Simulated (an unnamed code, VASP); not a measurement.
**One calculation of Eu3Te, two programs**

Contents of INCAR:

```
ALGO = Normal ; EDIFF = 1E-6
ENCUT = 520 ; GGA = PE
ISIF = 2 ; ISMEAR = -1
ISPIN = 2 ; LASPH = True
LCHARG = False ; LMAXMIX = 6
LORBIT = 11 ; LREAL = False
LWAVE = False ; MAGMOM = 7 7 7 0
NBANDS = 40 ; NELM = 150
PREC = Accurate ; SIGMA = 0.05
```

The input KPOINTS:

```
k-points
0
Gamma
  5 5 5
```

The input POSCAR:

```
Eu3Te
1.0
    5.1900047567      0.0000000000      0.0000000000
    0.0000000000      5.1900047567      0.0000000000
    0.0000000000      0.0000000000      5.1900047567
Eu Te
3 1
Direct
    0.5000000000      0.5000000000      0.0000000000
    0.5000000000      0.0000000000      0.5000000000
    0.0000000000      0.5000000000      0.5000000000
    0.0000000000      0.0000000000      0.0000000000
```

input.yaml

```yaml
crystal:
  lattice:
    - [5.1900047567, 0.0, 0.0]
    - [0.0, 5.1900047567, 0.0]
    - [0.0, 0.0, 5.1900047567]
  atoms:
    - { symbol: Eu, position: [0.5, 0.5, 0.0], spin: 7.0 }
    - { symbol: Eu, position: [0.5, 0.0, 0.5], spin: 7.0 }
    - { symbol: Eu, position: [0.0, 0.5, 0.5], spin: 7.0 }
    - { symbol: Te, position: [0.0, 0.0, 0.0] }
hamiltonian:
  xc: pbe
  pseudopotentials: { kind: paw }
magnetization:
  spin_polarized: true
kpoints:
  mp_grid: { grid: [5, 5, 5] }
scf:
  occupations: { method: fermi_dirac, width: 0.05 }
output:
  forces: true
  stress: true
  eigenvalues: true
  write_density: true
  write_potential: true
  elf: true
  volumetric_format: npy
```

Alike in both runs: task single point; functional PBE; k mesh 5 × 5 × 5; occupations fermi-dirac, width 0.05 eV; collinear spin.

|  | VASP | unnamed code |
| --- | --- | --- |
| version | VASP 6.6.1 | unnamed code |
| potentials or method | VASP PAW PBE potentials, release 64 (Eu, Te) | unnamed-code PAW |
| plane-wave cutoff (eV) | 520 | 420 |
| valence electrons in the cell | 57 | 67 |

```tsv
	VASP	unnamed code	unnamed code less VASP
gap on the k mesh at the Fermi level (eV)	none	none	-
pressure (GPa)	-1.4	-1.2	+0.19
net moment per atom (μB)	5.64	5.66	+0.024
size of the moment on the site where the two differ most (μB)	6.77	7.20	+0.434
```

Site moments also hang on the region over which each program counts them. A gap of «none» marks a metal or a gap that the smearing closes. VASP's potentials hold 57 valence electrons a cell and the unnamed code's 67, so a difference there can come from the potentials and not from the codes.

Spin-orbit coupling is off throughout. Noted on VASP's run: too few bands were computed for a metal, which may touch its energy and stress.

Time and hardware:

- unnamed code: 19 s of wall time on 2 threads of an Intel Xeon at 2.5 GHz (Skylake/Cascade Lake), started by `dft run input.yaml --threads 2 --pin off --max-ram 5120MiB --backend cpu --events-out ev --progress --plain --runs-dir out`.

Each run was timed once on a shared host, so it is rough. A run may also have computed things that aren't shown. The unnamed code was a development build. These times show the scale of the cost.

Checking the settings:

The output of the VASP run above holds a warning:

```
Your highest band is occupied at some k-points! Unless you are
performing a calculation for an insulator or semiconductor, without
unoccupied bands, you have included TOO FEW BANDS!! Please increase
the parameter NBANDS in file INCAR to ensure that the highest band
is unoccupied at all k-points. It is always recommended to include
a few unoccupied bands to accelerate the convergence of
molecular-dynamics runs (even for insulators or semiconductors),
since the presence of unoccupied bands improves wavefunction
prediction and helps to suppress 'band-crossings'.
```

With 40 bands the highest one wasn't always empty. A run without an empty band can't tell whether further states should be occupied, and if they should, its results are off.

So the calculation was run again with this line in the INCAR, and nothing else changed:

```
NBANDS = 56
```

The warning no longer appears.

|  | first run | second run |
| --- | --- | --- |
| energy per atom, σ → 0 (eV) | -9.9704 | -9.9837 |
| pressure (GPa) | -1.42 | -1.43 |
| size of the cell's net moment (μB) | 22.56 | 22.65 |

With the change the energy per atom falls by 0.0133 eV and the net moment rises by 0.09 μB. As far as this setting goes, the second run's values are the better ones. The other settings and the input cell are as before, and weren't tested.

Both runs used VASP 6.6.1, the later one in a build with local bug fixes that don't change this comparison.
